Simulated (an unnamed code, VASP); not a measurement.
# Two plane-wave programs on GaIr5

Contents of INCAR:

```
PREC = Accurate ; ENCUT = 600
EDIFF = 1E-6 ; ISMEAR = 0
SIGMA = 0.2 ; LREAL = False
LASPH = True ; NELM = 100
ALGO = Normal ; ISIF = 3
LWAVE = False ; LCHARG = False
GGA = PE ; IBRION = 2
NSW = 36 ; EDIFFG = -0.08
```

Contents of KPOINTS:

```
regular mesh
0
Gamma
  7 7 2
```

POSCAR

```
GaIr5
1.0
    2.7180000000      0.0000000000      0.0000000000
   -1.3590000000      2.3538570500      0.0000000000
    0.0000000000      0.0000000000     13.3200000000
Ga Ir
1 5
Direct
    0.0000000000      0.0000000000      0.0000000000
    0.3333333300      0.6666666700      0.1666700000
    0.6666666700      0.3333333300      0.3333300000
    0.6666666700      0.3333333300      0.8333300000
    0.3333333300      0.6666666700      0.6666700000
    0.0000000000      0.0000000000      0.5000000000
```

Input for the unnamed code:

```yaml
crystal:
  lattice:
    - [2.718, 0.0, 0.0]
    - [-1.359, 2.35385705, 0.0]
    - [0.0, 0.0, 13.32]
  atoms:
    - { symbol: Ga, position: [0.0, 0.0, 0.0] }
    - { symbol: Ir, position: [0.33333333, 0.66666667, 0.16667] }
    - { symbol: Ir, position: [0.66666667, 0.33333333, 0.33333] }
    - { symbol: Ir, position: [0.66666667, 0.33333333, 0.83333] }
    - { symbol: Ir, position: [0.33333333, 0.66666667, 0.66667] }
    - { symbol: Ir, position: [0.0, 0.0, 0.5] }
basis:
  ecutwfc: 420
kpoints:
  mp_grid: { grid: [7, 7, 2] }
hamiltonian:
  xc: pbe
scf:
  occupations: { method: gaussian, width: 0.2 }
  lower_state_search: "off"
output:
  forces: true
  stress: true
  eigenvalues: true
relax:
  adjacent_minimum: "off"
  f_tol: 0.08
  max_steps: 16
  cell: { stress_tol: 0.8 }
```

Alike in both runs: task relaxation of cell and atoms; functional PBE; k mesh 7 × 7 × 2; occupations gaussian, width 0.2 eV; no spin polarisation.

```csv
,VASP,unnamed code
version,VASP 6.6.1,unnamed code
potentials or method,"VASP PAW PBE potentials, release 64 (Ga_d, Ir), cutoff 600 eV","scalar-relativistic, plane waves, PAW"
valence electrons in the cell,58,98
```

The unnamed code gave:

```
gap on the k mesh at the Fermi level, each at its own relaxed structure (eV) : none
relaxed volume (Å³/atom)                                                     : 14.47
relaxed length of the cell vector where the two differ most in proportion (Å)              : 13.163
```

Question: Estimate VASP's values.

Answer: gap on the k mesh at the Fermi level, each at its own relaxed structure (eV): none; relaxed volume (Å³/atom): 14.48; relaxed length of the cell vector where the two differ most in proportion (Å): 13.181.

A gap of «none» marks a metal or a gap that the smearing closes. VASP's potentials hold 58 valence electrons a cell and the unnamed code's 98, so a difference there can come from the potentials and not from the codes.

The k mesh is coarse, so the values compare programs but aren't converged. Neither program's run includes spin-orbit coupling. Noted on VASP's run: too few bands were computed for a metal, which may touch its energy and stress.

Run times:

- unnamed code: 8.3 s of wall time on 1 thread of an AMD EPYC 9R45 (Zen 5), started by `dft run input.yaml --threads 1 --pin off --max-ram 2560MiB --backend cpu --events-out ev --progress --plain --runs-dir out`.

Each run was timed once on a shared host, so it is rough. The unnamed code's time covers its whole relaxation, of 6 steps. The unnamed code was a development build. These times show the scale of the cost.

A second look at the settings:

The output of the VASP run above holds a warning:

```
Your highest band is occupied at some k-points! Unless you are
performing a calculation for an insulator or semiconductor, without
unoccupied bands, you have included TOO FEW BANDS!! Please increase
the parameter NBANDS in file INCAR to ensure that the highest band
is unoccupied at all k-points. It is always recommended to include
a few unoccupied bands to accelerate the convergence of
molecular-dynamics runs (even for insulators or semiconductors),
since the presence of unoccupied bands improves wavefunction
prediction and helps to suppress 'band-crossings'.
```

With 34 bands the highest one wasn't always empty. A run without an empty band can't tell whether further states should be occupied, and if they should, its results are off.

So the calculation was run again with this line in the INCAR, and nothing else changed:

```
NBANDS = 48
```

The warning no longer appears.

|  | first run | second run |
| --- | --- | --- |
| relaxed volume per atom (Å³) | 14.48 | 14.49 |
| relaxed length of the third cell vector (Å) | 13.181 | 13.183 |

Here the values hardly move, which could only be known by checking.

Both runs used VASP 6.6.1, the later one in a build with local bug fixes.
